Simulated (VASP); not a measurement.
Set up this calculation in VASP 6.6.1, as the native input.

| Property | Result |
| --- | --- |
| Task | single point |
| Functional | PBE |
| Potentials or basis | VASP PAW PBE potentials, release 64 (K_sv, Sc_sv, Zn, C_h, N_h) |
| Cutoff | 1330 eV |
| k mesh | 4 × 4 × 4 |
| Occupations | gaussian, width 0.1 eV |
| Spin | no spin polarisation |
| Dipole correction | no |
| Further INCAR settings | LREAL = Auto; ALGO = Normal; EDIFF = 1e-06; NBANDS = 62 |

The structure of K2ScZnC6N6 lies in POSCAR:

```
K2ScZnC6N6
1.0
    0.0000000000      5.6054734404      5.6054734404
    5.6054734404      0.0000000000      5.6054734404
    5.6054734404      5.6054734404      0.0000000000
K Sc Zn C N
2 1 1 6 6
Direct
    0.2500000000      0.2500000000      0.2500000000
    0.7500000000      0.7500000000      0.7500000000
    0.0000000000      0.0000000000      0.0000000000
    0.5000000000      0.5000000000      0.5000000000
    0.7944855988      0.2055144012      0.2055144012
    0.2055144012      0.7944855988      0.2055144012
    0.2055144012      0.2055144012      0.7944855988
    0.2055144012      0.7944855988      0.7944855988
    0.7944855988      0.2055144012      0.7944855988
    0.7944855988      0.7944855988      0.2055144012
    0.6897544820      0.3102455180      0.3102455180
    0.3102455180      0.6897544820      0.3102455180
    0.3102455180      0.3102455180      0.6897544820
    0.3102455180      0.6897544820      0.6897544820
    0.6897544820      0.3102455180      0.6897544820
    0.6897544820      0.6897544820      0.3102455180
```

The input as run:

INCAR

```
SYSTEM = K2ScZnC6N6
PREC = Accurate
ENCUT = 1330
EDIFF = 1E-6
ISMEAR = 0
SIGMA = 0.1
LREAL = Auto
LASPH = .True.
NELM = 120
ALGO = Normal
ISIF = 2
LWAVE = .False.
LCHARG = .True.
GGA = PE
LELF = .True.
LVHAR = .True.
NBANDS = 62
GGA_COMPAT = .False.
```

KPOINTS

```
regular mesh
0
Gamma
  4 4 4
  0 0 0
```

Potentials or basis: VASP PAW PBE potentials, release 64 (K_sv, Sc_sv, Zn, C_h, N_h).

The run is started by

```console
$ cat potpaw_PBE.64/K_sv/POTCAR potpaw_PBE.64/Sc_sv/POTCAR potpaw_PBE.64/Zn/POTCAR potpaw_PBE.64/C_h/POTCAR potpaw_PBE.64/N_h/POTCAR > POTCAR
$ mpirun -np 1 vasp_std > vasp.out
```

It gave:

```
Pressure               : 0.0 GPa
Largest force          : 0.022 eV/Å
Band gap on the k mesh : zero (an odd number of electrons rules out a gap without spin polarisation)
```

Caveat: an odd number of electrons without spin polarisation forces a metal; a magnetic or distorted state may lie lower.

Wall time 32 min on 1 thread of Intel(R) Xeon(R) Platinum 8488C (Sapphire Rapids), on a shared host, peak memory 1.9 GiB.

Refining the calculation:

There is a fault in the input of the VASP run above. LREAL = Auto evaluates the projectors on a real-space grid. That approximation is meant to save time in large cells, and LREAL = .FALSE. avoids its error.

The run was repeated with this line in the INCAR, all else as before:

```
LREAL = .FALSE.
```

|  | first run | second run |
| --- | --- | --- |
| energy per atom, σ → 0 (eV) | -7.2125 | -7.2098 |
| pressure (GPa) | 0.02 | 0.26 |
| largest force on an atom (eV/Å) | 0.022 | 0.026 |

With the change the energy per atom rises by 0.0027 eV and the pressure rises by 0.24 GPa. As far as this setting goes, the second run's values are the better ones. The other settings and the input cell are as before, and weren't tested.

Both runs used VASP 6.6.1, the later one in a build with local bug fixes that don't change this comparison. The second took 22 min on one core of an Intel Xeon 6975P-C, on a shared host.
